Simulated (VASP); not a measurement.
# ZnS (Sphalerite) with r2SCAN: from relaxation to properties, part 4 of 4

Aim: relax ZnS (Sphalerite) with r2SCAN, compute its properties on that cell and hold them against experiment. The start is a cell from a database of measured crystal structures.

VASP 6.6.1, plane waves and PAW; the level of theory is named at each step.

So far, least gap on mesh and path (eV): step 5 (bands along the symmetry lines (r2SCAN)) 2.73.

## (9) Band structure (HSE06)

This step: HSE06; plane waves and PAW (Zn, S) (VASP 6.6.1).

HSE06 mixes in a quarter of exact exchange at short range, at far higher cost; in semiconductors this cures much of the gap error, while metals seldom gain.

Input file INCAR:

```
SYSTEM = ZnS
PREC = Accurate
ENCUT = 400
EDIFF = 1E-06
NELM = 100
ISMEAR = 0
SIGMA = 0.05
LREAL = .FALSE.
ALGO = Normal
LHFCALC = .TRUE.
AEXX = 0.25
GGA = PE
HFSCREEN = 0.2
LASPH = .TRUE.
NBANDS = 15
PRECFOCK = Fast
LORBIT = 11
LWAVE = .FALSE.
LCHARG = .FALSE.
KPAR = 2
```

Input file POSCAR:

```
ZnS
1.0
    0.0000000000      2.6902736767      2.6902736767
    2.6902736767      0.0000000000      2.6902736767
    2.6902736767      2.6902736767      0.0000000000
Zn S
1 1
Direct
    0.0000000000      0.0000000000      0.0000000000
    0.2500000000      0.2500000000      0.2500000000
```

Input file KPOINTS:

```
Automatic mesh
0
Gamma
5 5 5
0 0 0
```

Input file KPOINTS_OPT:

```
Line mode
6
Line-mode
Reciprocal
  0.00000000   0.00000000   0.00000000 GAMMA
  0.50000000   0.00000000   0.50000000 X

  0.50000000   0.00000000   0.50000000 X
  0.50000000   0.25000000   0.75000000 W

  0.50000000   0.25000000   0.75000000 W
  0.37500000   0.37500000   0.75000000 K

  0.37500000   0.37500000   0.75000000 K
  0.00000000   0.00000000   0.00000000 GAMMA

  0.00000000   0.00000000   0.00000000 GAMMA
  0.50000000   0.50000000   0.50000000 L

  0.50000000   0.50000000   0.50000000 L
  0.62500000   0.25000000   0.62500000 U

  0.62500000   0.25000000   0.62500000 U
  0.50000000   0.25000000   0.75000000 W

  0.50000000   0.25000000   0.75000000 W
  0.50000000   0.50000000   0.50000000 L

  0.50000000   0.50000000   0.50000000 L
  0.37500000   0.37500000   0.75000000 K

  0.62500000   0.25000000   0.62500000 U
  0.50000000   0.00000000   0.50000000 X
```

Potentials, in the order of the species: Zn and S (PBE family, release 64).

The run starts from files that an earlier step left in the folder.

The run is started by

```console
$ mpirun -np 2 vasp_std
```

Output:

```text
[banner, memory and clock lines left out]
running    2 mpi-ranks, on    1 nodes
 distrk:  each k-point on    1 cores,    2 groups
 distr:  one band on    1 cores,    1 groups

 POSCAR found type information on POSCAR ZnS
 POSCAR found :  2 types and       2 ions
 LDA part: xc-table for (Slater+PW92), standard interpolation
 found WAVECAR, reading the header
 POSCAR, INCAR and KPOINTS ok, starting setup
 FFT: planning ... GRIDC
 FFT: planning ... GRID_SOFT
 FFT: planning ... GRID
 reading WAVECAR
 the WAVECAR file was read successfully
 initial charge from wavefunction
 entering main loop
       N       E                     dE             d eps       ncg     rms          rms(c)
DAV:   1    -0.837485919129E+01   -0.83749E+01   -0.11293E-01   386   0.186E+01    0.551E-01
DAV:   2    -0.837680270696E+01   -0.19435E-02   -0.92178E-02   321   0.468E+00    0.324E-01
DAV:   3    -0.837741847871E+01   -0.61577E-03   -0.45943E-03   377   0.867E-01    0.210E-01
DAV:   4    -0.837744883630E+01   -0.30358E-04   -0.32442E-04   356   0.229E-01    0.118E-01
DAV:   5    -0.837745379774E+01   -0.49614E-05   -0.25111E-05   378   0.472E-02    0.686E-02
DAV:   6    -0.837745502668E+01   -0.12289E-05   -0.23166E-06   335   0.199E-02    0.414E-02
DAV:   7    -0.837745498785E+01    0.38831E-07   -0.53496E-07   241   0.901E-03
   1 F= -.83774550E+01 E0= -.83774550E+01  d E =-.378129E-11
 Start KPOINTS_OPT (optional k-point list driver)
k-point batch [1-10\60]
       N       E                     dE             ncg
DAV:   1     0.162110934242E+03   -0.44278E+04      300
DAV:   2    -0.836544576128E+03   -0.99866E+03      328
DAV:   3    -0.899772256252E+03   -0.63228E+02      377
DAV:   4    -0.900846307870E+03   -0.10741E+01      405
DAV:   5    -0.900857777317E+03   -0.11469E-01      419
DAV:   6    -0.900857959636E+03   -0.18232E-03      405
DAV:   7    -0.900857963562E+03   -0.39255E-05      391
DAV:   8    -0.900857963647E+03   -0.84804E-07      304
[...]
k-point batch [51-60\60]
       N       E                     dE             ncg
DAV:   1     0.118400351426E+03   -0.57741E+04      300
DAV:   2    -0.874026331507E+03   -0.99243E+03      349
DAV:   3    -0.939117760417E+03   -0.65091E+02      349
DAV:   4    -0.940244443116E+03   -0.11267E+01      405
DAV:   5    -0.940257709894E+03   -0.13267E-01      391
DAV:   6    -0.940257912701E+03   -0.20281E-03      391
DAV:   7    -0.940257916908E+03   -0.42070E-05      384
DAV:   8    -0.940257916998E+03   -0.90141E-07      297
```

Run time: 13 min. Hardware: 2 MPI ranks of AMD EPYC 7R43, shared host; peak memory 0.44 GiB.

Parts of OUTCAR (step 9):

```text
   k-points           NKPTS =     10   k-points in BZ     NKDIM =    125   number of bands    NBANDS=     15

   NELECT =      18.0000    total number of electrons

  exchange ACFDT corr.  =         0.00000000  see jH, gK, PRB 81, 115126

 E-fermi :   1.7128

 k-point     1 :       0.0000    0.0000    0.0000
  band No.  band energies     occupation
    ...
      5      -5.9431      2.00000
      6      -5.9431      2.00000
      7       1.4948      2.00000
      8       1.4948      2.00000
      9       1.4948      2.00000
     10       4.9049      0.00000
     11       9.1896      0.00000
     12       9.1896      0.00000
     13       9.1896      0.00000
     14      14.7321      0.00000
    ...

 POSITION                                       TOTAL-FORCE (eV/Angst)
 -----------------------------------------------------------------------------------
      0.00000      0.00000      0.00000        -0.000000     -0.000000      0.000000
      1.34514      1.34514      1.34514         0.000000      0.000000     -0.000000
 -----------------------------------------------------------------------------------
    total drift:                               -0.000024     -0.000004      0.000015

  FREE ENERGIE OF THE ION-ELECTRON SYSTEM (eV)
  ---------------------------------------------------
  free  energy   TOTEN  =        -8.3774549879 eV

  energy  without entropy=       -8.3774549878  energy(sigma->0) =       -8.37745499

[... 7 parts as in an earlier step ...]

[... 9 further parts left out ...]
```

The k-mesh is coarse for exact exchange; levels may shift by about 0.1 eV on a finer one.

Numbers from this step:

```
SCF cycles                        : 7
free energy (TOTEN)               : -8.377 eV
Fermi energy                      : 1.713 eV
least gap on mesh and path        : 3.410 eV
least direct gap on mesh and path : 3.410 eV
```

The electronic bands at the labelled points (eV, zero at the valence-band top; v1 is the highest filled band, c1 the lowest empty one):

```csv
point,v4,v3,v2,v1,c1,c2,c3,c4
Γ,-7.44,0.00,0.00,0.00,3.41,7.69,7.69,7.69
0.40 of the way,-7.41,-2.10,-0.97,-0.97,5.51,6.20,9.29,9.29
X,-7.16,-5.06,-2.40,-2.40,4.37,5.27,12.68,13.82
0.40 of the way,-7.09,-5.01,-2.62,-2.59,4.98,5.86,11.65,12.09
W,-6.98,-4.90,-3.03,-2.93,6.80,7.62,9.29,9.44
0.40 of the way,-7.00,-4.93,-3.25,-2.50,6.20,7.43,9.68,10.18
K,-7.03,-4.97,-3.41,-1.96,5.23,7.34,10.83,11.34
0.40 of the way,-7.38,-4.01,-2.39,-0.78,6.20,8.01,8.21,9.06
Γ,-7.44,0.00,0.00,0.00,3.41,7.69,7.69,7.69
0.40 of the way,-7.44,-2.31,-0.36,-0.36,4.69,7.86,8.25,8.25
L,-7.20,-5.70,-0.94,-0.94,4.59,8.20,8.20,10.29
0.40 of the way,-7.15,-5.47,-1.93,-1.21,5.53,7.50,8.92,10.31
U,-7.03,-4.97,-3.41,-1.96,5.23,7.34,10.83,11.34
0.40 of the way,-7.02,-4.95,-3.34,-2.23,5.71,7.38,10.16,10.66
W,-6.98,-4.90,-3.03,-2.93,6.80,7.62,9.29,9.44
0.40 of the way,-7.08,-5.12,-2.89,-1.84,6.55,7.08,9.18,10.79
L,-7.20,-5.70,-0.94,-0.94,4.59,8.20,8.20,10.29
0.40 of the way,-7.15,-5.47,-1.93,-1.21,5.53,7.50,8.92,10.31
K,-7.03,-4.97,-3.41,-1.96,5.23,7.34,10.83,11.34
jump to U,-7.03,-4.97,-3.41,-1.96,5.23,7.34,10.83,11.34
0.40 of the way,-7.09,-5.01,-2.96,-2.23,4.82,6.09,11.70,12.46
X,-7.16,-5.06,-2.40,-2.40,4.37,5.27,12.68,13.82
```

Of the projections kept (Zn, S), the largest for each band there; the rest of the weight can lie on other orbitals:

| point | v4 | v3 | v2 | v1 | c1 | c2 | c3 | c4 |
| --- | --- | --- | --- | --- | --- | --- | --- | --- |
| Γ | Zn 1.00 | S 0.77 | S 0.77 | S 0.77 | S 0.51 | Zn 0.98 | Zn 0.98 | Zn 0.98 |
| X | Zn 0.96 | Zn 0.59 | S 0.74 | S 0.74 | Zn 0.78 | Zn 0.84 | S 0.77 | Zn 0.59 |
| W | Zn 0.96 | Zn 0.51 | S 0.65 | S 0.73 | S 0.59 | Zn 0.56 | Zn 0.76 | Zn 0.76 |
| K | Zn 0.96 | Zn 0.52 | S 0.67 | S 0.73 | Zn 0.79 | Zn 0.53 | S 0.61 | Zn 0.64 |
| Γ | Zn 1.00 | S 0.77 | S 0.77 | S 0.77 | S 0.51 | Zn 0.98 | Zn 0.98 | Zn 0.98 |
| L | Zn 0.98 | S 0.57 | S 0.75 | S 0.75 | Zn 0.71 | Zn 0.92 | Zn 0.92 | S 0.78 |

The gap moves by +0.68 eV against r2SCAN, which ran on another mesh.

## (10) Bands along the symmetry lines (TB-mBJ)

This step: TB-mBJ; plane waves and PAW (Zn, S) (VASP 6.6.1).

Levels along the symmetry lines show where the bands peak and cross; KPOINTS_OPT computes them in the converged potential. TB-mBJ is a local potential fitted to gaps: it costs far less than a hybrid but gives no energy.

Input file INCAR:

```
SYSTEM = ZnS
PREC = Accurate
ENCUT = 400
EDIFF = 1E-06
NELM = 150
ISMEAR = 0
SIGMA = 0.05
LREAL = .FALSE.
ALGO = Normal
METAGGA = MBJ
LASPH = .TRUE.
NBANDS = 21
LORBIT = 11
LWAVE = .FALSE.
LCHARG = .FALSE.
KPAR = 2
```

POSCAR is that of step 9.

Input file KPOINTS:

```
Automatic mesh
0
Gamma
7 7 7
0 0 0
```

Changes to KPOINTS_OPT since step 9:

```diff
@@ -1,3 +1,3 @@
 Line mode
-6
+16
 Line-mode
```

The run is started by

```console
$ mpirun -np 2 vasp_std
```

Output:

```text
[... set-up lines as in an earlier step ...]
 entering main loop
       N       E                     dE             d eps       ncg     rms          rms(c)
DAV:   1     0.231410474402E+03    0.23141E+03   -0.69915E+03   848   0.850E+02
DAV:   2     0.136414526030E+03   -0.94996E+02   -0.85658E+02   870   0.205E+02
DAV:   3     0.128656311731E+03   -0.77582E+01   -0.76652E+01  1009   0.583E+01
DAV:   4     0.128569694019E+03   -0.86618E-01   -0.86575E-01   953   0.609E+00
DAV:   5     0.128569319532E+03   -0.37449E-03   -0.37448E-03   978   0.417E-01    0.130E+01
DAV:   6     0.128750323573E+03    0.18100E+00   -0.13341E+01   905   0.978E+01    0.186E+01
DAV:   7     0.129620474756E+03    0.87015E+00   -0.22481E+00   971   0.177E+01    0.175E+01
DAV:   8     0.129494417841E+03   -0.12606E+00   -0.21838E-01   935   0.347E+00    0.155E+01
DAV:   9     0.131141516129E+03    0.16471E+01   -0.97129E-01   997   0.165E+01    0.344E+00
DAV:  10     0.131479967493E+03    0.33845E+00   -0.40968E-01   898   0.465E+00    0.523E+00
DAV:  11     0.130357764089E+03   -0.11222E+01   -0.40010E-01   860   0.503E+00    0.142E+01
DAV:  12     0.131603995693E+03    0.12462E+01   -0.38360E-01   850   0.415E+00    0.399E+00
DAV:  13     0.131354455659E+03   -0.24954E+00   -0.27805E-01   920   0.473E+00    0.356E+00
DAV:  14     0.131455937765E+03    0.10148E+00   -0.63105E-02   870   0.231E+00    0.762E-01
DAV:  15     0.131453087710E+03   -0.28501E-02   -0.67224E-03   860   0.880E-01    0.117E+00
DAV:  16     0.131473620258E+03    0.20533E-01   -0.49710E-04   940   0.210E-01    0.658E-01
DAV:  17     0.131529444362E+03    0.55824E-01   -0.66875E-04   953   0.375E-01    0.456E-01
DAV:  18     0.131548897338E+03    0.19453E-01   -0.17092E-04   958   0.135E-01    0.947E-01
DAV:  19     0.131533622249E+03   -0.15275E-01   -0.90418E-05   885   0.616E-02    0.909E-01
DAV:  20     0.131500669465E+03   -0.32953E-01   -0.27099E-04   915   0.854E-02    0.805E-01
DAV:  21     0.131457441667E+03   -0.43228E-01   -0.54024E-04   900   0.134E-01    0.615E-01
DAV:  22     0.131413917284E+03   -0.43524E-01   -0.53925E-04   933   0.142E-01    0.408E-01
DAV:  23     0.131378846086E+03   -0.35071E-01   -0.37544E-04   895   0.120E-01    0.245E-01
DAV:  24     0.131357705507E+03   -0.21141E-01   -0.16219E-04   938   0.857E-02    0.149E-01
DAV:  25     0.131341192125E+03   -0.16513E-01   -0.58142E-05   903   0.469E-02    0.170E-02
DAV:  26     0.131338054788E+03   -0.31373E-02   -0.14168E-05   910   0.296E-02    0.326E-02
DAV:  27     0.131336701999E+03   -0.13528E-02   -0.33584E-06   920   0.218E-02    0.670E-02
DAV:  28     0.131343359563E+03    0.66576E-02   -0.60990E-06   905   0.122E-02    0.195E-02
DAV:  29     0.131343045378E+03   -0.31418E-03   -0.33833E-06   988   0.157E-02    0.120E-02
DAV:  30     0.131344578357E+03    0.15330E-02   -0.37782E-07   538   0.509E-03    0.173E-02
[...]
DAV:  38     0.131341867202E+03    0.82911E-04   -0.99029E-09   475   0.883E-04    0.206E-03
DAV:  39     0.131341724320E+03   -0.14288E-03   -0.27042E-09   480   0.502E-04    0.203E-04
DAV:  40     0.131341738276E+03    0.13956E-04   -0.18841E-09   460   0.388E-04    0.589E-04
DAV:  41     0.131341684700E+03   -0.53576E-04   -0.52886E-10   480   0.203E-04    0.197E-04
DAV:  42     0.131341686192E+03    0.14915E-05   -0.31478E-10   475   0.167E-04    0.537E-05
DAV:  43     0.131341673355E+03   -0.12837E-04   -0.69633E-11   480   0.757E-05    0.120E-04
DAV:  44     0.131341679542E+03    0.61873E-05   -0.24310E-11   480   0.644E-05    0.201E-05
DAV:  45     0.131341681041E+03    0.14992E-05   -0.20587E-11   480   0.275E-05    0.286E-05
DAV:  46     0.131341683324E+03    0.22824E-05   -0.54094E-12   465   0.197E-05    0.369E-05
DAV:  47     0.131341685886E+03    0.25625E-05   -0.48639E-12   465   0.120E-05    0.181E-05
DAV:  48     0.131341688054E+03    0.21674E-05   -0.43685E-12   460   0.819E-06    0.252E-06
DAV:  49     0.131341688973E+03    0.91932E-06    0.87455E-13   465   0.551E-06
   1 F= 0.13134169E+03 E0= 0.13134169E+03  d E =-.266375E-16
 Start KPOINTS_OPT (optional k-point list driver)
k-point batch [1-20\160]
       N       E                     dE             ncg
DAV:   1     0.118590571213E+04   -0.65529E+04      856
DAV:   2    -0.779506411765E+03   -0.19654E+04      889
DAV:   3    -0.926012646714E+03   -0.14651E+03      978
DAV:   4    -0.927486345659E+03   -0.14737E+01      999
DAV:   5    -0.927491689246E+03   -0.53436E-02      970
DAV:   6    -0.927491725492E+03   -0.36246E-04     1008
DAV:   7    -0.927491725787E+03   -0.29480E-06      836
[...]
k-point batch [141-160\160]
       N       E                     dE             ncg
DAV:   1     0.101458928134E+04   -0.11613E+05      856
DAV:   2    -0.878011516264E+03   -0.18926E+04      880
DAV:   3    -0.101908051294E+04   -0.14107E+03     1042
DAV:   4    -0.102048158179E+04   -0.14011E+01      920
DAV:   5    -0.102048686446E+04   -0.52827E-02      999
DAV:   6    -0.102048690326E+04   -0.38801E-04      953
DAV:   7    -0.102048690360E+04   -0.34729E-06      837
```

Wall time 1.7 min (2 MPI ranks); peak memory 0.28 GiB; 3.4 min of CPU time.

Parts of OUTCAR (step 10):

```text
   NELECT =      18.0000    total number of electrons

 E-fermi :   2.7241

 k-point     1 :       0.0000    0.0000    0.0000
  band No.  band energies     occupation
    ...
      5      -2.8222      2.00000
      6      -2.8222      2.00000
      7       2.4508      2.00000
      8       2.4508      2.00000
      9       2.4512      2.00000
     10       6.1974      0.00000
     11      10.0068      0.00000
     12      10.0068      0.00000
     13      10.0118      0.00000
     14      14.7568      0.00000
    ...

  Total      -92.5944698    -92.5944698    -92.5944698      0.0000000      0.0000000      0.0000000
  in kB    -3809.5725544  -3809.5725544  -3809.5725544      0.0000000      0.0000000      0.0000000
  external PRESSURE =   -3809.5725544 kB  Pullay stress =       0.0000000 kB

 POSITION                                       TOTAL-FORCE (eV/Angst)
 -----------------------------------------------------------------------------------
      0.00000      0.00000      0.00000        -0.000000     -0.000000     -0.000000
      1.34514      1.34514      1.34514         0.000000      0.000000      0.000000
 -----------------------------------------------------------------------------------
    total drift:                                0.000411      0.000411      0.000411

  FREE ENERGIE OF THE ION-ELECTRON SYSTEM (eV)
  ---------------------------------------------------
  free  energy   TOTEN  =       131.3416889731 eV

  energy  without entropy=      131.3416889731  energy(sigma->0) =      131.34168897

[... 8 parts as in an earlier step ...]

[... 9 further parts left out ...]
```

This functional is a potential without an energy, so its energies, forces and stress mean nothing and are not read.

This step gave:

| Property | Result |
| --- | --- |
| SCF cycles | 49 |
| bands | 21 |
| irreducible k-points | 20 |
| Fermi energy | 2.724 eV |
| least gap on mesh and path | 3.746 eV |
| least direct gap on mesh and path | 3.746 eV |

The electronic bands at the labelled points (eV, zero at the valence-band top; v1 is the highest filled band, c1 the lowest empty one):

| point | v4 | v3 | v2 | v1 | c1 | c2 | c3 | c4 |
| --- | --- | --- | --- | --- | --- | --- | --- | --- |
| Γ | -5.27 | 0.00 | 0.00 | 0.00 | 3.75 | 7.56 | 7.56 | 7.56 |
| 0.53 of the way | -5.23 | -2.34 | -1.22 | -1.22 | 5.58 | 5.89 | 9.81 | 9.93 |
| X | -5.10 | -4.05 | -2.06 | -2.06 | 4.53 | 5.29 | 12.30 | 13.56 |
| 0.47 of the way | -5.03 | -4.07 | -2.25 | -2.25 | 5.23 | 5.96 | 10.94 | 11.30 |
| W | -4.94 | -4.10 | -2.49 | -2.47 | 6.61 | 7.32 | 9.10 | 9.14 |
| 0.47 of the way | -4.97 | -4.11 | -2.72 | -2.02 | 5.97 | 7.14 | 9.51 | 10.01 |
| K | -4.99 | -4.14 | -2.82 | -1.66 | 5.29 | 7.08 | 10.38 | 10.85 |
| 0.47 of the way | -5.25 | -2.88 | -1.65 | -0.51 | 6.01 | 7.64 | 8.03 | 8.57 |
| Γ | -5.27 | 0.00 | 0.00 | 0.00 | 3.75 | 7.56 | 7.56 | 7.56 |
| 0.53 of the way | -5.27 | -2.66 | -0.46 | -0.46 | 4.95 | 8.15 | 8.15 | 8.26 |
| L | -5.12 | -4.86 | -0.79 | -0.79 | 4.75 | 7.94 | 7.94 | 10.18 |
| 0.47 of the way | -5.09 | -4.56 | -1.78 | -1.10 | 5.68 | 7.30 | 8.81 | 9.87 |
| U | -4.99 | -4.14 | -2.82 | -1.66 | 5.29 | 7.08 | 10.38 | 10.85 |
| 0.47 of the way | -4.97 | -4.11 | -2.74 | -1.95 | 5.83 | 7.13 | 9.65 | 10.16 |
| W | -4.94 | -4.10 | -2.49 | -2.47 | 6.61 | 7.32 | 9.10 | 9.14 |
| 0.47 of the way | -5.06 | -4.39 | -2.18 | -1.39 | 6.26 | 6.95 | 8.96 | 10.09 |
| L | -5.12 | -4.86 | -0.79 | -0.79 | 4.75 | 7.94 | 7.94 | 10.18 |
| 0.47 of the way | -5.09 | -4.56 | -1.78 | -1.10 | 5.68 | 7.30 | 8.81 | 9.87 |
| K | -4.99 | -4.14 | -2.82 | -1.66 | 5.29 | 7.08 | 10.38 | 10.85 |
| jump to U | -4.99 | -4.14 | -2.82 | -1.66 | 5.29 | 7.08 | 10.38 | 10.85 |
| 0.47 of the way | -5.05 | -4.07 | -2.41 | -1.94 | 4.87 | 5.84 | 11.42 | 12.15 |
| X | -5.10 | -4.05 | -2.06 | -2.06 | 4.53 | 5.29 | 12.30 | 13.56 |

Of the projections kept (Zn, S), the largest for each band there; the rest of the weight can lie on other orbitals:

| point | v4 | v3 | v2 | v1 | c1 | c2 | c3 | c4 |
| --- | --- | --- | --- | --- | --- | --- | --- | --- |
| Γ | Zn 1.00 | S 0.73 | S 0.73 | S 0.73 | S 0.51 | Zn 0.98 | Zn 0.98 | Zn 0.98 |
| X | Zn 0.97 | Zn 0.68 | S 0.71 | S 0.71 | Zn 0.79 | Zn 0.85 | S 0.74 | Zn 0.62 |
| W | Zn 0.97 | Zn 0.52 | S 0.72 | S 0.57 | S 0.54 | Zn 0.59 | Zn 0.76 | Zn 0.75 |
| K | Zn 0.97 | Zn 0.52 | S 0.60 | S 0.70 | Zn 0.80 | Zn 0.55 | S 0.58 | Zn 0.65 |
| Γ | Zn 1.00 | S 0.73 | S 0.73 | S 0.73 | S 0.51 | Zn 0.98 | Zn 0.98 | Zn 0.98 |
| L | Zn 0.98 | S 0.63 | S 0.71 | S 0.71 | Zn 0.71 | Zn 0.93 | Zn 0.93 | S 0.77 |

The gap moves by +1.01 eV against r2SCAN.

## (11) Results

| Item | Value |
| --- | --- |
| relaxed volume | 19.47 Å³/atom |
| relaxed conventional cell a, b, c | 5.381, 5.381, 5.381 Å |
| space group after relaxing, within 0.02 Å | F-43m (No. 216) |
| band gap | 2.73 eV, direct |
| gap among the points of the DOS mesh alone, an upper bound | 2.73 eV |
| strongest peak of ε2, mean over directions | 6.92 eV |
| ε1 at zero frequency, no local fields, mean | 5.58 |
| band gap (HSE06) | 3.41 eV, direct |
| band gap (TB-mBJ) | 3.75 eV, direct |

In words: With r2SCAN, ZnS (Sphalerite) relaxes to 19.47 Å³/atom in space group F-43m (held by the symmetry of the run) and has a direct gap of 2.73 eV (3.41 eV with HSE06). Against the listed cell the volume lies -1.6 %. Bands along the symmetry lines (r2SCAN): On this path the gap is direct, 2.73 eV, with the valence top at Γ and the conduction bottom at Γ. Band structure (HSE06): The path shows a direct gap of 3.41 eV (valence top at Γ, conduction bottom at Γ). Bands along the symmetry lines (TB-mBJ): The path shows a direct gap of 3.75 eV (valence top at Γ, conduction bottom at Γ). The other levels ran on the cell relaxed with r2SCAN, and without spin-orbit coupling unless named. Semilocal functionals usually underestimate gaps. No search among competing phases was made, and a listed structure need not be the one stable at ambient conditions. All values are for a static lattice at zero temperature.

Computed beside measured:

| quantity | measured | r2SCAN | HSE06 | TB-mBJ |
| --- | --- | --- | --- | --- |
| lattice constant a (Å) | 5.411 | 5.381 (-0.6 %) | - | - |
| band gap (direct gap) (eV) | 3.85 | 2.73 (-1.12 eV) | 3.41 (-0.44 eV) | 3.75 (-0.10 eV) |

Cost of the run behind each band gap, in core time: r2SCAN 8.3 min, HSE06 27 min, TB-mBJ 3.4 min.

Measured values from pmc:11595366 (2024) and arxiv:0911.5022 (2009).

How well it matches: The lattice constant a is off by -0.6 %: good agreement. For the band gap, of the levels listed nearest comes TB-mBJ (-0.10 eV, good agreement) and farthest r2SCAN (-1.12 eV, a clear miss). Zero-point and thermal motion shift the measured gap. The grades are ours: good and fair within 0.7 and 1.5 % for the lattice constant a. Zero-point motion and thermal expansion are not in the computed lattice constants.

[Lines on the potential files, build, host, timing and source positions are cut from VASP's logs without a mark.]

[Logs are printed without paths, hosts, clocks, repeated set-up lines and the standing remarks that a program may print on its own settings, such as how far it seeks lower states.]

[Hosts, paths, dates, database ids (printed as entryN), source tags and the programs' standing remarks are cut or masked in the printed files.]
